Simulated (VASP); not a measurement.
## Zr3PdSe4: relaxation of cell and atoms with PBE

Zr3PdSe4:

```
CELL_PARAMETERS angstrom
7.17574 0.08098 0.04105
-3.51774 6.15284 0.00585
0.02093 0.01553 3.67376
ATOMIC_POSITIONS crystal
Zr 0.03568 0.50150 0.99223
Zr 0.47931 0.97633 0.99291
Zr 0.48610 0.51670 0.98029
Pd 0.00462 0.01882 0.99890
Se 0.16630 0.83505 0.49352
Se 0.15025 0.31224 0.44174
Se 0.68288 0.32507 0.52514
Se 0.65495 0.81916 0.47465
```

The cell was built by a generator and needn't be a form met in nature.

```yaml
Program: VASP 6.6.1
Task: relaxation of cell and atoms
Functional: PBE
Potentials_or_basis: VASP PAW PBE potentials, release 64 (Zr_sv, Pd, Se)
Cutoff: 520 eV
k_mesh: 4 × 4 × 6
Occupations: gaussian, width 0.15 eV
Spin: no spin polarisation
Further_INCAR_settings: PREC = Normal; LREAL = Auto; ALGO = Fast; EDIFF = 1e-05; ISYM = 0; IBRION = 2; EDIFFG = -0.03; NSW = 110; ISIF = 3
```

* Relaxed volume: 20.65 Å³/atom
* Relaxed cell: a = 7.255 Å, b = 7.264 Å, c = 3.634 Å, α = 89.99°, β = 90.03°, γ = 120.41°
* Space group after relaxing (to 0.05 Å): Amm2 (No. 38)
* Energy gained by relaxing: 80.2 meV/atom
* Ionic steps: 43
* Pressure after relaxing: 0.0 GPa
* Largest force after relaxing: 0.021 eV/Å
* Band gap on the k mesh: none (metal or under the smearing width)

Forces in eV/Å, atoms in the order of the input:
```
Zr  -0.006  0.007  0.005
Zr   0.004  0.004 -0.006
Zr   0.005  0.004  0.003
Pd   0.012 -0.015  0.008
Se  -0.016 -0.010 -0.001
Se   0.008  0.005 -0.001
Se   0.010 -0.002  0.001
Se  -0.015  0.007 -0.009
```

Step by step:
```
step  energy change (eV)  largest force (eV/Å)  pressure (GPa)  volume (Å³)
   1              0.0000                2.1465            2.16       163.24
   3             -0.2987                0.8025           -3.03       169.18
   5             -0.4218                0.5432            0.58       162.80
   7             -0.4890                0.3021           -0.03       162.91
   9             -0.5136                0.2437           -0.14       162.74
  11             -0.5227                0.2460            0.32       162.15
  13             -0.5305                0.2510            0.95       161.37
  15             -0.5442                0.3031            0.10       163.02
  17             -0.5652                0.2514           -0.42       164.07
  19             -0.5790                0.2623           -0.81       165.32
  21             -0.5918                0.2630            0.08       164.33
  23             -0.5937                0.2849            0.35       164.07
  25             -0.6084                0.1768           -0.03       164.50
  27             -0.6182                0.1859           -0.37       164.99
  29             -0.6265                0.1508            0.30       164.11
  31             -0.6331                0.1949            0.01       164.85
  33             -0.6359                0.0935           -0.04       164.93
  35             -0.6388                0.0867            0.09       164.93
  37             -0.6406                0.0477            0.09       165.11
  39             -0.6408                0.0432           -0.04       165.32
  41             -0.6413                0.0314           -0.01       165.26
  43             -0.6415                0.0210            0.03       165.20
```

Final structure:
```
Zr Pd Se
1.0
     7.25514   -0.02840   -0.00277
    -3.65196    6.27953    0.00190
    -0.00046   -0.00048    3.63441
Zr Pd Se
3 1 4
Cartesian
  -1.6352 3.1233 3.5890
  0.0796 6.0708 3.5902
  1.7973 3.0989 3.5888
  6.7392 0.2670 3.5852
  -1.7894 5.1872 1.7713
  0.0766 2.0736 1.7714
  3.7101 1.9940 1.7699
  1.8526 5.1110 1.7729
```

Levels at points of the mesh, in eV from the Fermi level:
```
           k point  band 31  band 32  band 33  band 34  band 35  band 36  band 37  band 38  band 39  band 40
(0.00, 0.00, 0.00)    -2.11    -2.03    -1.94    -1.50    -0.53    -0.48     0.94     1.03     1.58     1.71
(0.50, 0.00, 0.00)    -2.15    -1.88    -1.59    -1.28    -0.17     0.15     0.72     0.81     1.40     1.51
(0.00, 0.50, 0.00)    -2.15    -1.88    -1.61    -1.28    -0.18     0.14     0.72     0.82     1.42     1.51
(0.50, 0.50, 0.00)    -2.11    -1.87    -1.53    -1.45    -0.22     0.04     0.67     0.90     1.32     1.37
(0.00, 0.00, 0.50)    -1.94    -1.60    -0.68    -0.43    -0.41     0.46     0.95     1.60     2.04     2.14
(0.50, 0.00, 0.50)    -2.00    -1.66    -0.91    -0.62    -0.47     0.03     0.96     1.28     2.01     2.37
(0.00, 0.50, 0.50)    -2.00    -1.66    -0.92    -0.61    -0.48     0.03     0.95     1.28     2.02     2.37
(0.50, 0.50, 0.50)    -2.05    -1.61    -0.86    -0.50     0.00     0.34     0.75     1.15     1.83     2.35
```

Run time: 24 min on 4 MPI ranks on AMD EPYC 7R13 Processor (Zen 3) (shared host), peak memory 0.32 GiB a rank.

Follow-up:

There is a warning in the output of the VASP run above:

```
You have a (more or less) 'small supercell' and for smaller cells
it is recommended to use the reciprocal-space projection scheme!
The real-space optimization is not efficient for small cells and it
is also less accurate ...
Therefore, set LREAL=.FALSE. in the INCAR file.
```

LREAL = Auto evaluates the projectors on a real-space grid. That approximation is meant to save time in large cells, and LREAL = .FALSE. avoids its error.

So the calculation was run again with this line in the INCAR, all else as before:

```
LREAL = .FALSE.
```

The warning no longer appears.

|  | first run | second run |
| --- | --- | --- |
| relaxed volume per atom (Å³) | 20.65 | 20.69 |
| relaxed length of the first cell vector (Å) | 7.255 | 7.264 |
| relaxed length of the second cell vector (Å) | 7.264 | 7.265 |
| relaxed length of the third cell vector (Å) | 3.634 | 3.637 |

Here the values hardly move, which could only be known by checking.

Both runs used VASP 6.6.1, the later one in a build with local bug fixes. The second took 95 min on one core of an Intel Xeon Platinum 8375C, on a shared host.

Launch command:

```sh
cat potpaw_PBE.64/Zr_sv/POTCAR potpaw_PBE.64/Pd/POTCAR potpaw_PBE.64/Se/POTCAR > POTCAR
mpirun -np 4 vasp_std > vasp.out
```
